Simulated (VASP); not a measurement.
# OsBr2 in VASP: notebook, part 2 of 2

VASP 6.6.1. Earlier steps stand in the parts before.

## (3) Relaxation of cell and atoms, PBEsol

This run uses another cell than the first one.

File INCAR:

```
PREC = Accurate
ENCUT = 600
EDIFF = 1E-6
ISMEAR = -1
SIGMA = 0.02
LREAL = F
LASPH = T
NELM = 80
ALGO = Normal
ISIF = 3
LWAVE = F
LCHARG = F
LDIPOL = T
IDIPOL = 3
DIPOL = 0.5 0.5 0.299
GGA = PS
IBRION = 2
NSW = 80
EDIFFG = -0.005
```

File KPOINTS:

```
regular mesh
0
Gamma
  12 12 1
```

File POSCAR:

```
OsBr2
1.0
    3.8298438559      0.0000000000      0.0000000000
   -1.9149219279      3.3167420717      0.0000000000
    0.0000000000      0.0000000000     30.1507204936
Os Br
1 2
Direct
    0.0000000000      0.0000000000      0.2985003294
    0.3333333333      0.6666666667      0.3402805880
    0.6666666667      0.3333333333      0.2567200709
```

Potentials or basis: VASP PAW PBE potentials, release 64 (Os, Br).

On the command line:

```bash
> cat potpaw_PBE.64/Os/POTCAR potpaw_PBE.64/Br/POTCAR > POTCAR
> mpirun -np 1 vasp_std > vasp.out
```

OUTCAR:

```text
PREC = Accurate
   ENCUT = 600
   EDIFF = 1E-6
   ISMEAR = -1
   LREAL = F
   LASPH = T
   NELM = 80
   ISIF = 3
   GGA = PS
   IBRION = 2
   NSW = 80
   EDIFFG = -0.005

 ion  position               nearest neighbor table
   1  0.000  0.000  0.299-   3 2.54   3 2.54   3 2.54   2 2.54   2 2.54   2 2.54
   2  0.333  0.667  0.340-   1 2.54   1 2.54   1 2.54
   3  0.667  0.333  0.257-   1 2.54   1 2.54   1 2.54

  LATTYP: Found a hexagonal cell.
 ALAT       =     3.8298438559
 C/A-ratio  =     7.8725717361

  Lattice vectors:

 A1 = (   3.8298438559,   0.0000000000,   0.0000000000)
 A2 = (  -1.9149219279,   3.3167420717,   0.0000000000)
 A3 = (   0.0000000000,   0.0000000000,  30.1507204936)

Analysis of symmetry for initial positions (statically):
=====================================================================
 Subroutine PRICEL returns:
 Original cell was already a primitive cell.

 Routine SETGRP: Setting up the symmetry group for a
 hexagonal supercell.

 Subroutine GETGRP returns: Found 12 space group operations
 (whereof  6 operations were pure point group operations)
 out of a pool of 24 trial point group operations.

The static configuration has the point symmetry C_3v.
[... 350 lines left out ...]

 dipolmoment          -0.000000     -0.000000      0.000000 electrons x Angstroem

 Free energy of the ion-electron system (eV)
  ---------------------------------------------------
  ext. energy  EPLUGINS =         0.00000000
  ---------------------------------------------------
  free energy    TOTEN  =       -14.86922192 eV

  energy without entropy =      -14.86922192  energy(sigma->0) =      -14.86922192

 E-fermi :  -2.1971     XC(G=0):  -2.1718

 val. band max:       -2.7014097749   @ k =   0.1667   0.0833   0.0000
 cond. band min:      -1.5156367684   @ k =   0.2500   0.0000   0.0000
 fundamental gap:      1.1857730065
 Fermi energy:        -2.1971044647

 k-point     1 :       0.0000    0.0000    0.0000
  band No.  band energies     occupation
      1     -20.3720      2.00000
      2     -19.0653      2.00000
      3      -9.4023      2.00000
      4      -8.9302      2.00000
      5      -8.9302      2.00000
      6      -6.1456      2.00000
      7      -5.9738      2.00000
      8      -5.9738      2.00000
      9      -4.1944      2.00000
     10      -4.1944      2.00000
     11      -3.1352      2.00000
     12      -0.3672      0.00000
     13      -0.3672      0.00000
     14       0.1781      0.00000
[... 313 lines left out ...]
      4      -9.1136      2.00000
      5      -9.1135      2.00000
      6      -7.3944      2.00000
      7      -7.3944      2.00000
      8      -7.3087      2.00000
      9      -3.8034      2.00000
     10      -3.0083      2.00000
     11      -3.0083      2.00000
     12      -1.0377      0.00000
     13      -1.0377      0.00000
     14       2.5537      0.00000
     15       4.2422      0.00000

------------------------ aborting loop because EDIFF is reached ----------------------------------------

 vacuum level on the upper side and lower side of the slab       (xc-potential included)        -0.007        -0.007

  FORCE on cell =-STRESS in cart. coord.  units (eV):
  Direction    XX          YY          ZZ          XY          YZ          ZX
  --------------------------------------------------------------------------------------
  -------------------------------------------------------------------------------------
  Total       -0.0060191     -0.0060191      0.0013425     -0.0000000      0.0000000      0.0000000
  in kB       -0.0259908     -0.0259908      0.0057968     -0.0000000      0.0000000      0.0000000
  external PRESSURE =      -0.0153950 kB  Pullay stress =       0.0000000 kB
[... 18 lines left out ...]
  FREE ENERGIE OF THE ION-ELECTRON SYSTEM (eV)
  ---------------------------------------------------
  free  energy   TOTEN  =       -14.8692219216 eV

  energy  without entropy=      -14.8692219216  energy(sigma->0) =      -14.86922192

 reached required accuracy - stopping structural energy minimisation

 vacuum level on the upper side and lower side of the slab         1.622         1.622
```

Wall time 7.2 min (1 thread of Intel Xeon 6975P-C (Granite Rapids), shared host); peak memory 0.69 GiB.

What came out:

```
Free energy                           : -14.8692 eV
Relaxed cell                          : a = 3.784 Å, b = 3.784 Å, c = 29.925 Å, α = 90.00°, β = 90.00°, γ = 120.00°
Space group after relaxing (to 0.1 Å) : P-3m1 (No. 164)
Energy gained by relaxing             : 10.2 meV/atom
Ionic steps                           : 6
Largest force after relaxing          : 0.003 eV/Å
Band gap on the k mesh                : 1.19 eV
```

Forces on the atoms (eV/Å):
```
Os   0.000  0.000  0.000
Br   0.000  0.000  0.003
Br   0.000  0.000 -0.003
```

Step by step:
| step | energy change (eV) | largest force (eV/Å) | pressure (GPa) | volume (Å³) |
| --- | --- | --- | --- | --- |
| 1 | 0.0000 | 0.4462 | -0.66 | 382.99 |
| 2 | 0.0403 | 0.7865 | 1.20 | 354.44 |
| 3 | -0.0307 | 0.0011 | -0.01 | 371.18 |
| 4 | -0.0307 | 0.0087 | 0.01 | 370.94 |
| 5 | -0.0307 | 0.0032 | -0.01 | 371.16 |
| 6 | -0.0307 | 0.0033 | 0.00 | 371.04 |

Final structure:
```cif
data_structure
_symmetry_space_group_name_H-M 'P 1'
_symmetry_Int_Tables_number 1
_cell_length_a 3.7838
_cell_length_b 3.7838
_cell_length_c 29.9254
_cell_angle_alpha 90.000
_cell_angle_beta 90.000
_cell_angle_gamma 120.000
_cell_volume 371.04
loop_
_atom_site_label
_atom_site_type_symbol
_atom_site_fract_x
_atom_site_fract_y
_atom_site_fract_z
_atom_site_occupancy
Os1 Os 0.00000 0.00000 0.29850 1
Br1 Br 0.33333 0.66667 0.34000 1
Br2 Br 0.66667 0.33333 0.25700 1
```

Levels at points of the mesh, in eV from the valence-band top:
```
           k point  band 7  band 8  band 9  band 10  band 11  band 12  band 13  band 14  band 15
(0.00, 0.00, 0.00)   -3.27   -3.27   -1.49    -1.49    -0.43     2.33     2.33     2.88     3.89
(0.50, 0.00, 0.00)   -4.68   -4.03   -1.39    -0.68    -0.65     2.16     2.25     4.14     4.69
```

Caveat: the relaxation moved the vacuum too, so the length across it says nothing of the material; the PAW data sets were made with another functional, which shifts forces and pressure a little; spin-orbit coupling is left out, which moves the levels of the heavy elements.

## (4) Relaxation of cell and atoms, LDA

This run uses another cell than the first one.

File INCAR:

```
PREC     = Accurate       # precision mode
ENCUT    = 600            # plane-wave cutoff, eV
EDIFF    = 1E-7           # SCF threshold, eV
ISMEAR   = -1             # smearing method
SIGMA    = 0.02           # smearing width, eV
LREAL    = F              # projectors in reciprocal space
LASPH    = T              # aspherical terms in the spheres
NELM     = 80             # most SCF steps
ALGO     = Normal         # electronic algorithm
ISIF     = 3              # what is computed and relaxed
LWAVE    = F              # write WAVECAR
LCHARG   = F              # write CHGCAR
LDIPOL   = T            
IDIPOL   = 3            
DIPOL    = 0.5 0.5 0.299
GGA      = CA             # functional
IBRION   = 2              # ionic algorithm
NSW      = 80             # ionic steps
EDIFFG   = -0.005         # ionic threshold
```

KPOINTS is that of step 3.

POSCAR is that of step 3.

Potentials or basis: VASP PAW LDA potentials, release 64 (Os, Br).

On the command line:

```bash
> cat potpaw_LDA.64/Os/POTCAR potpaw_LDA.64/Br/POTCAR > POTCAR
> mpirun -np 1 vasp_std > vasp.out
```

Run time: 14 min. Hardware: 1 thread of Intel Xeon 6975P-C (Granite Rapids), shared host; peak memory 0.58 GiB.

It converged, with:

```yaml
Free_energy: -15.8291 eV
Relaxed_cell: a = 3.758 Å, b = 3.758 Å, c = 29.827 Å, α = 90.00°, β = 90.00°, γ = 120.00°
Space_group_after_relaxing_to_0.1_Å: P-3m1 (No. 164)
Energy_gained_by_relaxing: 24.4 meV/atom
Ionic_steps: 8
Largest_force_after_relaxing: 0.004 eV/Å
Band_gap_on_the_k_mesh: 1.14 eV (least direct gap 1.14 eV)
```

Forces on the atoms (eV/Å):
```
Os   0.000  0.000  0.000
Br   0.000  0.000  0.004
Br   0.000  0.000 -0.004
```

Step by step:
```csv
step,energy change (eV),largest force (eV/Å),pressure (GPa),volume (Å³)
1,0.0000,0.6850,-1.03,382.99
2,0.1207,1.4064,2.18,339.27
3,-0.0733,0.0014,-0.03,365.23
4,-0.0733,0.0141,0.00,364.88
5,-0.0733,0.0300,0.02,364.53
6,-0.0733,0.0123,-0.03,365.24
7,-0.0733,0.0078,-0.01,364.90
8,-0.0733,0.0041,0.00,364.80
```

Final structure:
```yaml
crystal:
  lattice:
    - [3.75798, 0.00000, 0.00000]
    - [-1.87899, 3.25450, 0.00000]
    - [0.00000, 0.00000, 29.82710]
  atoms:
    - { symbol: Os, position: [0.00000, 0.00000, 0.29850] }
    - { symbol: Br, position: [0.33333, 0.66667, 0.33989] }
    - { symbol: Br, position: [0.66667, 0.33333, 0.25711] }
```

Levels at points of the mesh, in eV from the valence-band top:
```tsv
k point	band 7	band 8	band 9	band 10	band 11	band 12	band 13	band 14	band 15
(0.00, 0.00, 0.00)	-3.27	-3.27	-1.56	-1.56	-0.43	2.36	2.36	2.84	3.89
(0.50, 0.00, 0.00)	-4.70	-4.06	-1.44	-0.72	-0.69	2.17	2.27	4.13	4.64
```

Caveat: the relaxation moved the vacuum too, so the length across it says nothing of the material; spin-orbit coupling is left out, which moves the levels of the heavy elements.

## (5) Overview

```tsv
level	potentials or basis	cell	gap on the mesh (eV)	relaxed volume (Å³/atom)
PBE	VASP PAW PBE potentials, release 64 (Os, Br)	relaxed from a = 3.907, b = 3.907, c = 18.000 Å, angles 90.0, 90.0, 120.0°, 3 atoms, atomic positions A	1.19	66.30
PBEsol	VASP PAW PBE potentials, release 64 (Os, Br)	relaxed from a = 3.830, b = 3.830, c = 30.151 Å, angles 90.0, 90.0, 120.0°, 3 atoms, atomic positions B	1.19	123.68
LDA	VASP PAW LDA potentials, release 64 (Os, Br)	relaxed from a = 3.830, b = 3.830, c = 30.151 Å, angles 90.0, 90.0, 120.0°, 3 atoms, atomic positions B	1.14	121.60
```

Alike in all rows: task relaxation of cell and atoms; no spin polarisation; k mesh 12 × 12 × 1; cutoff (eV) 600; smearing fermi-dirac 0.02 eV.

Caveats: the relaxation moved the vacuum too, so the length across it says nothing of the material; spin-orbit coupling is left out, which moves the levels of the heavy elements; the volume moved by over 15 % at a fixed basis, so the end points are rough (at least some runs); the PAW data sets were made with another functional, which shifts forces and pressure a little (at least some runs).

Total energies depend on the potentials used, so only differences within one code and one set of settings carry meaning.

A closer look at the VASP input:

A setting needs another look in some of the VASP runs behind these results. ISIF = 3 relaxes the whole cell, including the vector across the vacuum. That length has no physical value to relax to, so the relaxed volume means nothing, and if the vacuum shrinks the periodic images begin to interact. Only the in-plane vectors should relax.

The runs in the next table were repeated with the change shown and all else as before. No other runs are compared here.

| run | change | quantity | first run | second run |
| --- | --- | --- | --- | --- |
| step 4: OsBr2, LDA, 12×12×1 mesh | third vector fixed | length of the vector across the vacuum (Å) | 29.827 | 30.151 |
| OsBr2, PBE, 12×12×1 mesh; its input isn't in this part, but step 5 uses its results | third vector fixed | length of the vector across the vacuum (Å) | 15.641 | 18.000 |

The first runs' lengths across the vacuum, and their volumes, are artefacts of the relaxation.

All runs used VASP 6.6.1, the later ones in a build with local bug fixes that don't change this comparison. The second runs took 9.6 min to 16 min each on one core of an Intel Xeon, on a shared host.
